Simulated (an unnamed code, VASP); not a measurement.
# Cross-check of PdS2 between VASP and the unnamed code

One calculation is typed for both programs; each brings its own data sets. How far apart do they land? The cell is taken from a series of runs on this material, whose earlier steps may have relaxed, scaled, displaced or heated it; both programs get it as it stands.

Program: the unnamed code. Level of theory: plane waves, with VASP 6.6.1 beside it; PBEsol. Results are calculated unless marked as measured.

## Step 1: Set-up

The cell holds 3 atoms: 1 Pd and 2 S. Cell: a = 3.828 Å, b = 3.828 Å, c = 30.000 Å, α = 90.0°, β = 90.0°, γ = 120.0°. Vacuum lies along c.

## Step 2: unnamed code: zone-centre phonons, PBEsol

The unnamed code runs on its default PAW (the set named soft_2) files.

Second derivatives magnify differences that forces hide, and they need a tight electronic threshold.

Contents of input.yaml:

```yaml
crystal:
  lattice:
    - [3.8276359963, 0.0, 0.0]
    - [-1.9138179982, 3.3148300093, 0.0]
    - [0.0, 0.0, 30.0]
  atoms:
    - { symbol: Pd, position: [0.3333333333, 0.6666666667, 0.3333333333] }
    - { symbol: S, position: [0.6666666667, 0.3333333333, 0.3679734375] }
    - { symbol: S, position: [0.6666666667, 0.3333333333, 0.2986932292] }
  periodic: [true, true, false]
kpoints:
  mp_grid: { grid: [12, 12, 1] }
hamiltonian:
  xc: pbesol
scf:
  occupations: { method: methfessel_paxton, width: 0.15 }
output:
  eigenvalues: true
phonons:
  method: dfpt
```

Command:

```
dft run input.yaml --threads 8 --pin off --max-ram 14336MiB --backend cpu --events-out ev --progress --plain --runs-dir out
```

Numbers of over 12 decimals in the logs are rounded to 6 here.

Log:

```text
Engine: dft, aarch64-unknown-linux-gnu
Pseudopotentials: kind: paw
Pseudopotential: Pd, paw, valence charge 18, recommended cutoff 420 eV (normal), Pd.paw
Pseudopotential: S, paw, valence charge 6, recommended cutoff 420 eV (normal), S.paw
Functional definition: PBEsol
  exchange = pbesol_x
  correlation = pbesol_c
Crystal: 3 atoms, lattice volume = 380.639 Å³
Basis set: ecut = 420 eV, 7445 PW (Γ), exchange–correlation on 54×54×432 points (8 copies of the dense FFT grid, shifted against one another)
Bands: 19, of which v1, the nominal top of the filled ones, is band 15 counted from 1 (14 counted from 0)
Symmetry: 12 space group operations
k-points: 43 of 144 (irreducible under 2 space group operations, time reversal used)
Non-local potential: Pd, projectors of the file, l = 0: 2, l = 1: 2, l = 2: 2, l = 3: 1
Non-local potential: S, projectors of the file, l = 0: 2, l = 1: 2, l = 2: 2
PAW form: soft (Blöchl's): semilocal exchange-correlation on the pseudo side does not see the compensation charge
PAW frozen core: Pd, regenerated for the run's functional, and the local potential with it (the file was generated under x = pbe(κ = 0.804, μ = 0.219515), c = pbe(β = 0.066725))
PAW frozen core: S, regenerated for the run's functional, and the local potential with it (the file was generated under x = pbe(κ = 0.804, μ = 0.219515), c = pbe(β = 0.066725))
PAW one-centre angular grid: Pd, 590 points (default); XC on 64 Gauss nodes
PAW one-centre angular grid: S, 110 points (default); XC on 64 Gauss nodes
Initial density: superposition of atomic densities (neutral atoms: chi_scale 0, normalization atom), corrected by the library's trained network
Initial wavefunctions: pseudopotential atomic-orbital guess
Functional: x = pbesol(κ = 0.804, μ = 0.123457), c = pbesol(β = 0.046)
SCF iter   1: F=—  HF=-8676.289823 eV  |F-HF|=—  |Δ(HF+E_count)|=         —  Δρ=4.52e-3  dr2=1.20e-1  ethr=1.77e-3  ⟨swp⟩=12.7  Hψ=7094  notcnv=0
preconditioner: auto → LDOS  [metal: Δε(μ)=0.048 eV  Ē_g=8.695 eV  σ=0.150 eV  W_gap=0.26  n_scr=16 (ndim 8)  ℏωp=8.9 eV  f_vac=0.814  D(μ)=0.56/eV (n_scr^D=4)  β→1.0]
SCF iter   2: F=—  HF=-8676.288855 eV  |F-HF|=—  |Δ(HF+E_count)|=   9.68e-4  S|Δr|=    0.00e0  Δρ=3.49e-3  dr2=7.44e-2  ethr=4.02e-4  ⟨swp⟩=3.5  Hψ=2267  notcnv=0
SCF iter   3: F=—  HF=-8676.271115 eV  |F-HF|=—  |Δ(HF+E_count)|=   1.77e-2  S|Δr|=    0.00e0  Δρ=7.61e-4  dr2=2.87e-3  ethr=2.48e-4  ⟨swp⟩=2.3  Hψ=1490  notcnv=0
SCF iter   4: F=—  HF=-8676.270397 eV  |F-HF|=—  |Δ(HF+E_count)|=   7.18e-4  S|Δr|=    0.00e0  Δρ=1.21e-4  dr2=5.74e-5  ethr=9.56e-6  ⟨swp⟩=3.0  Hψ=1751  notcnv=0
SCF iter   5: F=—  HF=-8676.270456 eV  |F-HF|=—  |Δ(HF+E_count)|=   5.89e-5  S|Δr|=    0.00e0  Δρ=5.22e-5  dr2=1.41e-5  ethr=1.91e-7  ⟨swp⟩=3.0  Hψ=1838  notcnv=0
SCF iter   6: F=—  HF=-8676.270464 eV  |F-HF|=—  |Δ(HF+E_count)|=   7.24e-6  S|Δr|=    0.00e0  Δρ=9.08e-6  dr2=2.03e-7  ethr=4.69e-8  ⟨swp⟩=3.1  Hψ=1713  notcnv=0
SCF iter   7: F=—  HF=-8676.270552 eV  |F-HF|=—  |Δ(HF+E_count)|=   8.87e-5  S|Δr|=    0.00e0  Δρ=2.19e-6  dr2=9.37e-9  ethr=6.76e-10  ⟨swp⟩=3.2  Hψ=1832  notcnv=0
SCF iter   8: F=—  HF=-8676.270552 eV  |F-HF|=—  |Δ(HF+E_count)|=   1.84e-7  S|Δr|=    0.00e0  Δρ=1.88e-7  dr2=1.13e-10  ethr=3.12e-11  ⟨swp⟩=3.1  Hψ=1677  notcnv=0
SCF iter   9: F=-8676.270552 eV  HF=-8676.270552 eV  |F-HF|=2.11e-10  |Δ(HF+E_count)|=   1.75e-9  S|Δr|=    0.00e0  Δρ=3.46e-8  dr2=2.19e-12  ethr=1.00e-12  ⟨swp⟩=16.7  Hψ=6938  notcnv=0
SCF 1 converged in 9 iterations: F = -8676.270552 eV  dr2 = 2.19e-12
  greatest PAW one-centre occupation: 0.999 electrons in one spin orbital (limit 2), on the Pd atom at site 0 (counted from 0), in its partial waves of l = 0
DFPT response loops at Γ: preconditioner auto → none (partly filled bands, converged f_vac=0.810); β = 0.50; Broyden in place of MSR1
SCF converged after 9 iterations
Stability not checked: this state was not tested for a lower state beside it, because cold or Methfessel-Paxton smearing, or corrected tetrahedra, fill the levels in a way that the test cannot read (fill_not_monotonic; see scf.lower_state_search)
Free energy (F): -8676.270552 eV
Harris-Foulkes:  -8676.270552 eV  (|F-HF|=2.11e-10)
Internal energy: -8676.271498 eV  (E = F + TS)
E sigma→0 (E₀):  -8676.270789 eV
Entropy (-TS):   0.000946 eV (0.315 meV/atom)
Fermi energy:    -4.071289 eV
Step filling:    the computed levels leave a gap of 0.0000 eV = 0.0 smearing widths at the electron count; against every level under it full and every level over it empty, smearing changes F+E_penalty+E_count by -0.197 meV and its σ→0 estimate by -0.433 meV
--- Per-component energies (eV) ---
  E_band       = -724.578044
  E_kinetic    = 726.211161
  E_local      = -45001.345804  (includes V_loc(G=0)·N_el)
  E_nonlocal   = 278.318370
  E_hartree    = 21998.141223
  E_xc         = -358.163506
  E_vxc        = -383.574044  (∫ρ·V_xc dr)
  E_paw        = -4853.862539  (= ΣΔE_a)
  E_vpaw       = -340.470486  (= ΣTr[D̂ρ^β])
  E_aug_tail   = 0.000214  (compensation charges beyond the density's cutoff)
  E_ewald      = 18534.002960
  E_core_change = 0.426423  (= ΣΔE_core)
  E_smearing   = 0.000946  (= −TS)
  E_closure    = -0.000000  (closes the sum)
  Σ components = -8676.270552   (vs F -8676.270552, Δ=0.00e0)
--- Band table (eV; the first three rows and the last of 43) ---
  k-point 0: bands = [... 11 lower, -6.1688, -4.0732, -4.0732, -4.0645, -4.0645, -3.1332, -2.6354, -0.2891]
  k-point 1: bands = [... 11 lower, -6.2131, -4.4292, -4.2532, -4.2262, -4.0076, -3.0610, -2.2391, -0.2067]
  k-point 2: bands = [... 11 lower, -6.3622, -5.0858, -4.6710, -4.6418, -3.8356, -2.8600, -1.5032, 0.0312]
  k-point 42: bands = [... 11 lower, -7.3644, -7.0812, -6.0912, -6.0210, -3.4398, -1.8837, 1.3394, 1.5454]
--- Phonons (Γ-DFPT): 4 representative perturbations + reference, on 43 of 144 k-points (Σ response iterations 23) ---
  k mesh reduced under 2 symmetry operations, with k and −k counted as one. Each operation leaves every solved perturbation unchanged. A smaller set is not used because it would not reduce the number of displacements times k-points to solve
  ASR residual: 7.302e-5 → 0.000e0 eV/Å²; symmetrization residual: 1.227e-5 eV/Å²
  ASR residual per site (eV/Å²): 3.65e-5 7.30e-5 7.30e-5
  Γ frequencies (cm⁻¹): -118.95 -118.95 0.00 0.00 0.00 81.78 174.21 174.21 484.26
  non-analytic LO–TO correction: not included (Born effective charges unavailable; polar crystals: no LO–TO splitting at Γ)
```

The job ended after 28 s (8 threads of Arm Neoverse V2, shared host; peak memory 1.6 GiB).

(Continued in part 2 of 2.)

[Lines on the potential files, build, host, timing and source positions are cut from VASP's logs without a mark.]

[Logs are printed without paths, hosts, clocks, repeated set-up lines and the standing remarks that a program may print on its own settings, such as how far it seeks lower states.]

[Hosts, paths, dates, database ids (printed as entryN), source tags and the programs' standing remarks are cut or masked in the printed files.]

[VASP runs that did not converge can be left out without a line of their own.]
